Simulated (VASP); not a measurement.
Write the native input for VASP 6.6.1 that does the following.

```
Task                            : G0W0 quasiparticle levels
Functional                      : PBE
Potentials or basis             : VASP PAW PBE potentials, release 64 (Ga_d_GW, As_GW)
Cutoff                          : 500 eV
k mesh                          : 4 × 4 × 4
Occupations                     : gaussian, width 0.01 eV
Spin                            : no spin polarisation
Dipole correction               : no
GW scheme                       : G0W0
GW iterations                   : 1
Cutoff of the response function : 80
Frequency points                : 48
Empty bands                     : 60
Further INCAR settings          : ALGO = EVGW0; EDIFF = 1e-08; NBANDS = 69
```

GaAs:

```
Ga As
1.0
     0.00000    2.83308    2.83308
     2.83308    0.00000    2.83308
     2.83308    2.83308    0.00000
Ga As
1 1
Cartesian
  0.0000 0.0000 0.0000
  1.4165 1.4165 1.4165
```

The input as run:

POSCAR

```
GaAs
1.0
    0.0000000000      2.8330831934      2.8330831934
    2.8330831934      0.0000000000      2.8330831934
    2.8330831934      2.8330831934      0.0000000000
Ga As
1 1
Direct
    0.0000000000      0.0000000000      0.0000000000
    0.2500000000      0.2500000000      0.2500000000
```

INCAR.step1

```
PREC     = Accurate       # precision mode
ENCUT    = 500            # plane-wave cutoff, eV
EDIFF    = 1E-8           # SCF threshold, eV
ISMEAR   = 0              # smearing method
SIGMA    = 0.01           # smearing width, eV
LREAL    = F              # projectors in reciprocal space
LASPH    = T              # aspherical terms in the spheres
NELM     = 60             # most SCF steps
ALGO     = Normal         # electronic algorithm
LWAVE    = T              # write WAVECAR
LCHARG   = F              # write CHGCAR
GGA      = PE             # functional
```

INCAR.step2

```
PREC     = Accurate       # precision mode
ENCUT    = 500            # plane-wave cutoff, eV
EDIFF    = 1E-8           # SCF threshold, eV
ISMEAR   = 0              # smearing method
SIGMA    = 0.01           # smearing width, eV
LREAL    = F              # projectors in reciprocal space
LASPH    = T              # aspherical terms in the spheres
NELM     = 1              # most SCF steps
ALGO     = Exact          # electronic algorithm
LWAVE    = T              # write WAVECAR
LCHARG   = F              # write CHGCAR
GGA      = PE             # functional
NBANDS   = 69             # bands
LOPTICS  = T              # frequency-dependent dielectric function
ISTART   = 1
```

INCAR.step3

```
PREC     = Accurate       # precision mode
ENCUT    = 500            # plane-wave cutoff, eV
EDIFF    = 1E-8           # SCF threshold, eV
ISMEAR   = 0              # smearing method
SIGMA    = 0.01           # smearing width, eV
LREAL    = F              # projectors in reciprocal space
LASPH    = T              # aspherical terms in the spheres
ALGO     = EVGW0          # electronic algorithm
LWAVE    = F              # write WAVECAR
LCHARG   = F              # write CHGCAR
GGA      = PE             # functional
NELMGW   = 1            
NBANDS   = 69             # bands
ENCUTGW  = 80.0           # cutoff of the response function
NOMEGA   = 48             # frequency points
PRECFOCK = Fast         
ISTART   = 1            
NBANDSGW = 17
```

KPOINTS

```
Automatic mesh
0
Gamma
  4 4 4
```

Potentials or basis: VASP PAW PBE potentials, release 64 (Ga_d_GW, As_GW).

Run with:

```console
$ cat potpaw_PBE.64/Ga_d_GW/POTCAR potpaw_PBE.64/As_GW/POTCAR > POTCAR
$ cp INCAR.step1 INCAR
$ mpirun -np 1 vasp_std > vasp.out
$ cp INCAR.step2 INCAR
$ mpirun -np 1 vasp_std > vasp.out
$ cp INCAR.step3 INCAR
$ mpirun -np 1 vasp_std > vasp.out
```

It gave:

| Quantity | Value |
| --- | --- |
| Band gap on the k mesh, mean-field level | 0.45 eV, direct |
| Quasiparticle gap | 1.35 eV |
| Least direct quasiparticle gap | 1.35 eV |

Caveat: the k points lie up to 0.48 Å⁻¹ apart; screening cutoff and mesh are small and nothing is extrapolated, so the quasiparticle values aren't converged.

Run time: 3.1 min on 1 thread of Intel Xeon 6975P-C (shared host), peak memory 0.44 GiB.

Follow-up:

The output of the VASP run above holds a warning:

```
Automatic setting of frequency mesh for GW failed. Frequency mesh
properly not suitable for determining QP energies. Consider
increasing number of kpoints.
```

The frequency grid, with NOMEGA = 48 and OMEGAMAX left to VASP, is too coarse for a Kohn–Sham gap of 0.45 eV. The warning speaks of k-points, but it appears when OMEGAMAX/NOMEGA is more than about half the Kohn–Sham gap, and a denser frequency grid ends it on the same k mesh.

The run was repeated with these lines in the INCAR, all else as before:

```
NOMEGA = 144
OMEGAMAX = 30
```

The warning no longer appears. A third run, with NOMEGA = 240, tests whether that is enough.

|  | first run | second run | third run |
| --- | --- | --- | --- |
| quasiparticle gap (eV) | 1.35 | 1.35 | 1.33 |

Here the coarse grid did little harm: the three gaps lie within 0.02 eV. That could only be known by checking. The k mesh, the bands and the response cutoff are unchanged, so this says nothing about their convergence.

All runs used VASP 6.6.1, the later ones in a build with local bug fixes that don't change this comparison. The second took 100 s on one core of an Intel Xeon 6975P-C, on a shared host.
